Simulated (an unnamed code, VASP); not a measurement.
# MgO: VASP beside the unnamed code

The input INCAR:

```
SYSTEM = MgO
PREC = Accurate ; ENCUT = 600
EDIFF = 1E-6 ; ISMEAR = 0
SIGMA = 0.05 ; LREAL = .False.
LASPH = .True. ; NELM = 120
ALGO = Normal ; ISIF = 2
LWAVE = .False. ; LCHARG = .True.
LELF = .True. ; LVHAR = .True.
NBANDS = 24 ; GGA_COMPAT = .False.
```

KPOINTS

```
regular mesh
0
Gamma
  9 9 6
  0 0 0
```

The input POSCAR:

```
MgO
1.0
    3.2043501923      0.0000000000      0.0000000000
   -1.6021750962      2.7750486692      0.0000000000
    0.0000000000      0.0000000000      5.3097698531
Mg O
2 2
Direct
    0.3333333333      0.6666666667      0.0021597400
    0.6666666667      0.3333333333      0.5021597400
    0.3333333333      0.6666666667      0.4024402600
    0.6666666667      0.3333333333      0.9024402600
```

Input for the unnamed code:

```yaml
crystal:
  lattice:
    - [3.2043501923, 0.0, 0.0]
    - [-1.6021750962, 2.7750486692, 0.0]
    - [0.0, 0.0, 5.3097698531]
  atoms:
    - { symbol: Mg, position: [0.3333333333, 0.6666666667, 0.00215974] }
    - { symbol: Mg, position: [0.6666666667, 0.3333333333, 0.50215974] }
    - { symbol: O, position: [0.3333333333, 0.6666666667, 0.40244026] }
    - { symbol: O, position: [0.6666666667, 0.3333333333, 0.90244026] }
basis:
  ecutwfc: 420
kpoints:
  mp_grid: { grid: [9, 9, 6] }
hamiltonian:
  xc: lda
scf:
  occupations: { method: gaussian, width: 0.05 }
output:
  forces: true
  stress: true
  eigenvalues: true
```

Alike in both runs: task single point; functional LDA; k mesh 9 × 9 × 6; occupations gaussian, width 0.05 eV; no spin polarisation.

|  | VASP | unnamed code |
| --- | --- | --- |
| version | VASP 6.6.1 | unnamed code |
| potentials or method | VASP PAW LDA potentials, release 64 (Mg_sv, O), cutoff 600 eV | scalar-relativistic, plane waves, PAW |
| valence electrons in the cell | 32 | 32 |

|  | VASP | unnamed code | unnamed code less VASP |
| --- | --- | --- | --- |
| gap on the k mesh at the Fermi level (eV) | 3.53 | 3.52 | -0.013 |
| least direct gap on the mesh (eV) | 3.53 | 3.52 | -0.013 |
| rms of the force components (eV/Å) | 0.412 | 0.399 | -0.0134 |

LDA's correlation is that of Perdew and Zunger in VASP and of Perdew and Wang (1992) in the unnamed code. Atom by atom the forces differ by 0.013 eV/Å (rms over components).

Noted on VASP's run: the cutoff is short for stress, so the pressure is rough.

A closer look at the VASP input:

There is a fault in the input of the VASP run above. ENCUT = 600 eV leaves little margin over the default cutoff (ENMAX) of the Mg_sv potential. An incomplete basis shows most in the stress, where it acts as a false pressure (Pulay stress), and so also in a relaxed cell. The usual choice for stresses is about 1.3 times the largest ENMAX.

So the calculation was run again with this line in the INCAR, all else as before:

```
ENCUT = 650
```

|  | first run | second run |
| --- | --- | --- |
| pressure (GPa) | -1.33 | -1.65 |
| gap on the k mesh (eV) | 3.53 | 3.53 |
| largest force on an atom (eV/Å) | 0.713 | 0.714 |

With the change the pressure falls by 0.32 GPa. As far as this setting goes, the second run's values are the better ones. The other settings and the input cell are as before, and weren't tested.

Both runs used VASP 6.6.1, the later one in a build with local bug fixes that don't change this comparison.

Launch commands:

- VASP: `mpirun -np 1 vasp_std > vasp.out`
- unnamed code: `dft run input.yaml --threads 1 --pin off --max-ram 1228MiB --backend cpu --events-out ev --progress --plain --runs-dir out`
